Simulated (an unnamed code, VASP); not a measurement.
# Cross-check of Te2Pt between VASP and the unnamed code, part 2 of 2

One calculation is typed for both programs; each brings its own data sets. How far apart do they land? Of the first pair: The structure shown is the start of the unnamed-code relaxation below; VASP solves that cell, so the two are compared at the walk's first step.

VASP 6.6.1 and the unnamed code.

So far: The starting structure; the unnamed code: relaxation, PBE; VASP: single point, PBE, start cell, pair 1.

## 3. VASP: single point, PBE, start cell, pair 1 (continued)

Level of this step: PBE; plane waves and PAW (Pt, Te) (VASP).

Numbers of over 12 decimals in the logs are rounded to 6 here.

Parts of OUTCAR (step 3):

```text
ion  position               nearest neighbor table
   1  0.333  0.667  0.321-   2 2.64   3 2.64   2 2.64   3 2.64   3 2.64   2 2.64
   2  0.000  0.000  0.365-   1 2.64   1 2.64   1 2.64   3 3.44   3 3.44   3 3.44
   3  0.667  0.333  0.277-   1 2.64   1 2.64   1 2.64   2 3.44   2 3.44   2 3.44

  LATTYP: Found a hexagonal cell.
 ALAT       =     4.0102380000
 C/A-ratio  =     7.2047716370

 Subroutine GETGRP returns: Found 12 space group operations
 (whereof  6 operations were pure point group operations)

The static configuration has the point symmetry C_3v.
 The point group associated with its full space group is D_3d.

 Found     10 irreducible k-points:

   k-points           NKPTS =     10   k-points in BZ     NKDIM =     10   number of bands    NBANDS=     17

   dimension x,y,z NGX =    28 NGY =   28 NGZ =  192
   dimension x,y,z NGXF=    56 NGYF=   56 NGZF=  384

   ENCUT  =  400.0 eV  29.40 Ry    5.42 a.u.   6.54  6.54 47.12*2*pi/ulx,y,z

   NELECT =      22.0000    total number of electrons

 k-points in reciprocal lattice and weights: Automatic mesh
   0.00000000  0.00000000  0.00000000       0.016
   0.12500000  0.00000000  0.00000000       0.094
   0.25000000  0.00000000  0.00000000       0.094
   0.37500000  0.00000000  0.00000000       0.094
   0.50000000  0.00000000  0.00000000       0.047
   0.12500000  0.12500000  0.00000000       0.094
   0.25000000  0.12500000  0.00000000       0.188
   0.37500000  0.12500000  0.00000000       0.188
   0.25000000  0.25000000  0.00000000       0.094
   0.37500000  0.25000000  0.00000000       0.094

 dipolmoment           0.000000      0.000000      0.000003 electrons x Angstroem

 average (electrostatic) potential at core
       1 -77.0679       2 -97.0631       3 -97.0631

 E-fermi :  -1.9612

 k-point     1 :       0.0000    0.0000    0.0000
  band No.  band energies     occupation
    ...
      7      -6.0399      2.00000
      8      -4.1659      2.00000
      9      -2.9603      2.00000
     10      -2.5629      1.99999
     11      -2.5629      1.99999
     12       0.0804      0.00000
     13       0.0804      0.00000
     14       1.3818      0.00000
     15       1.5095      0.00000
     16       2.2540      0.00000
    ...

 k-point     2 :       0.1250    0.0000    0.0000
  band No.  band energies     occupation
    ...
      7      -6.1252      2.00000
      8      -4.5604      2.00000
      9      -3.0548      2.00000
     10      -2.7643      2.00000
     11      -2.6481      2.00000
     12      -0.9161      0.00000
     13      -0.1287      0.00000
     14       1.8552      0.00000
     15       1.9090      0.00000
     16       2.3858      0.00000
    ...

 k-point     3 :       0.2500    0.0000    0.0000
  band No.  band energies     occupation
    ...
      7      -6.2471      2.00000
      8      -5.2488      2.00000
      9      -3.8266      2.00000
     10      -3.4477      2.00000
     11      -2.5607      1.99999
     12      -1.5719      0.00083
     13      -0.2238      0.00000
     14       1.4419      0.00000
     15       2.4469      0.00000
     16       2.6177      0.00000
    ...

  Total        3.3235841      3.3235841      3.6527296      0.0000000      0.0000000      0.0000000
  in kB       13.2329281     13.2329282     14.5434288      0.0000000      0.0000000      0.0000000
  external PRESSURE =      13.6697617 kB  Pullay stress =       0.0000000 kB

  energy-cutoff  :      400.00
  volume of cell :      402.40
      direct lattice vectors                 reciprocal lattice vectors
     4.010238000  0.000000000  0.000000000     0.249361759  0.143969078  0.000000000
    -2.005119000  3.472968000  0.000000000     0.000000000  0.287938155  0.000000000
     0.000000000  0.000000000 28.892849000     0.000000000  0.000000000  0.034610640

 POSITION                                       TOTAL-FORCE (eV/Angst)
 -----------------------------------------------------------------------------------
     -0.00000      2.31531      9.28155         0.000000     -0.000000      0.000000
      0.00000      0.00000     10.55476        -0.000000      0.000000      1.442331
      2.00512      1.15766      8.00834         0.000000     -0.000000     -1.442331
 -----------------------------------------------------------------------------------
    total drift:                               -0.000000     -0.000000      0.000046

  FREE ENERGIE OF THE ION-ELECTRON SYSTEM (eV)
  ---------------------------------------------------
  free  energy   TOTEN  =       -13.3201509149 eV

  energy  without entropy=      -13.3200790282  energy(sigma->0) =      -13.32011497

 vacuum level on the upper side and lower side of the slab         2.389         2.389

 total charge
# of ion       s       p       d       tot
------------------------------------------
    1        0.699   0.738   8.095   9.533
    2        1.386   1.924   0.066   3.376
    3        1.386   1.924   0.066   3.376
--------------------------------------------------
tot          3.471   4.587   8.227  16.284

[... 3 further parts left out ...]
```

The gap is read on the k-mesh alone, so it is an upper bound where the band edges lie off the mesh.

## 4. Differences

Known differences besides the potentials themselves: the unnamed code cuts the interaction across the vacuum, VASP repeats the sheet with a dipole correction (LDIPOL); the data sets hold 50 valence electrons in the unnamed code (on its default PAW (the set named soft_2) files) and 22 in VASP; the cutoff is 420 eV in the unnamed code and 400 eV in VASP. Total energies have different zeros and are not compared.

Forces (eV/Å; atoms numbered as in POSCAR):

| atom | unnamed code x, y, z | VASP x, y, z |
| --- | --- | --- |
| Pt1 | 0.000, 0.000, 0.000 | 0.000, 0.000, 0.000 |
| Te2 | 0.000, 0.000, 1.459 | 0.000, 0.000, 1.442 |
| Te3 | 0.000, 0.000, -1.459 | 0.000, 0.000, -1.442 |

The forces differ by 8.0 meV/Å r.m.s., which is 1.2 % of the r.m.s. force of 0.680 eV/Å (both taken over all components). Where the cell holds vacuum, a pressure given here is an average over it and none of the material.

## 5. The unnamed code: relaxation, PBE

This run makes the geometry at which the two programs are then compared.

The structure compared here is the end of the unnamed-code relaxation.

This is the run of step 2 again, met here at its other cell.

## 6. VASP: single point, PBE, relaxed cell, pair 2

The same cell, functional, mesh and smearing now go to VASP, with its own data sets.

Contents of INCAR:

```
SYSTEM = Te2Pt
PREC = Accurate
ENCUT = 400
EDIFF = 1E-06
NELM = 120
ISMEAR = -1
SIGMA = 0.05
LREAL = .FALSE.
ALGO = Normal
GGA = PE
NBANDS = 17
LASPH = .TRUE.
LORBIT = 11
LWAVE = .FALSE.
LCHARG = .FALSE.
ISIF = 2
LDIPOL = .TRUE.
IDIPOL = 3
DIPOL = 0.5 0.5 0.321
LVHAR = .TRUE.
GGA_COMPAT = .FALSE.
EFERMI = MIDGAP
NELMDL = -8
KPAR = 2
```

Contents of POSCAR:

```
Te2Pt
1.0
    4.0247622073      0.0000000029      0.0000000000
   -2.0123811062      3.4855463143      0.0000000000
    0.0000000000      0.0000000000     28.8928488570
Pt Te
1 2
Direct
    0.3333333333      0.6666666667      0.3212403888
    0.0000000000      0.0000000000      0.3693088030
    0.6666666667      0.3333333333      0.2731719746
```

Contents of KPOINTS:

```
Automatic mesh
0
Gamma
8 8 1
0 0 0
```

Potentials, in the order of the species: Pt and Te (PBE family, release 64).

On the command line:

```bash
mpirun -np 2 vasp_std
```

The program printed:

```text
[... set-up lines as in an earlier step ...]
 entering main loop
       N       E                     dE             d eps       ncg     rms          rms(c)
DAV:   1     0.152930355917E+03    0.15293E+03   -0.56250E+03   340   0.718E+02
DAV:   2     0.300321526902E+01   -0.14993E+03   -0.14354E+03   594   0.137E+02
DAV:   3    -0.137120115252E+02   -0.16715E+02   -0.16555E+02   444   0.581E+01
DAV:   4    -0.139825796539E+02   -0.27057E+00   -0.27030E+00   491   0.895E+00
[...]
DAV:  23    -0.134894652435E+02   -0.25881E-05   -0.46737E-08   368   0.112E-03    0.150E-03
DAV:  24    -0.134894675983E+02   -0.23548E-05   -0.10191E-07   342   0.190E-03    0.543E-04
DAV:  25    -0.134894682440E+02   -0.64568E-06   -0.10342E-08   374   0.391E-04
   1 F= -.13489468E+02 E0= -.13489440E+02  d E =-.559706E-04
```

OUTCAR, selected parts (step 6):

```text
  Total       -0.1387231     -0.1387231     -0.0603639      0.0000000      0.0000000      0.0000000
  in kB       -0.5483500     -0.5483500     -0.2386089      0.0000000      0.0000000      0.0000000
  external PRESSURE =      -0.4451030 kB  Pullay stress =       0.0000000 kB

 POSITION                                       TOTAL-FORCE (eV/Angst)
 -----------------------------------------------------------------------------------
     -0.00000      2.32370      9.28155        -0.000000      0.000000      0.000000
      0.00000      0.00000     10.67038         0.000000     -0.000000     -0.014413
      2.01238      1.16185      7.89272        -0.000000      0.000000      0.014413
 -----------------------------------------------------------------------------------
    total drift:                                0.000000      0.000000      0.000061

  FREE ENERGIE OF THE ION-ELECTRON SYSTEM (eV)
  ---------------------------------------------------
  free  energy   TOTEN  =       -13.4894682440 eV

  energy  without entropy=      -13.4894122734  energy(sigma->0) =      -13.48944026

[... 1 part as in an earlier step ...]

[... 2 further parts left out ...]
[key lines of the parts left out:]
E-fermi :  -2.0779
```

## 7. Side by side

What differs besides the data sets and the points named for the pairs above, as far as they apply: the data sets hold 50 valence electrons in the unnamed code (on its default PAW (the set named soft_2) files) and 22 in VASP. Total energies have different zeros and are not compared.

The two programs side by side:

| quantity | unnamed code | VASP | difference |
| --- | --- | --- | --- |
| gap on the k mesh (eV) | 0.799 | 0.793 | +0.005 |

The largest component of a force difference here is 19 meV/Å. A gap on the mesh is an upper bound, since the band edges may lie between its points; neither run holds spin-orbit coupling, which can move the band edges of a compound of Pt. Where the cell holds vacuum, a pressure given here is an average over it and none of the material.

## 8. Outcome

```
r.m.s. force difference (single point, PBE, start cell, pair 1)           : 1.2 % of the r.m.s. force
difference in gap on the k mesh (single point, PBE, relaxed cell, pair 2) : 0.0054 eV
r.m.s. force difference (single point, PBE, relaxed cell, pair 2)         : 8.8 meV/Å
```

In words: The r.m.s. force difference is 8.8 meV/Å (single point, PBE, relaxed cell, pair 2), within the 12 meV/Å picked in this series as the mark of a large difference. The data sets hold unlike numbers of valence electrons (50 in the unnamed code and 22 in VASP), so part of the differences may come from the potentials. 1 further pair of this series is not shown here. How closely two codes agree says nothing of how well the functional describes the real material.

[Lines on the potential files, build, host, timing and source positions are cut from VASP's logs without a mark.]

[Logs are printed without paths, hosts, clocks, repeated set-up lines and the standing remarks that a program may print on its own settings, such as how far it seeks lower states.]

[Hosts, paths, dates, database ids (printed as entryN), source tags and the programs' standing remarks are cut or masked in the printed files.]

[VASP runs that did not converge can be left out without a line of their own.]
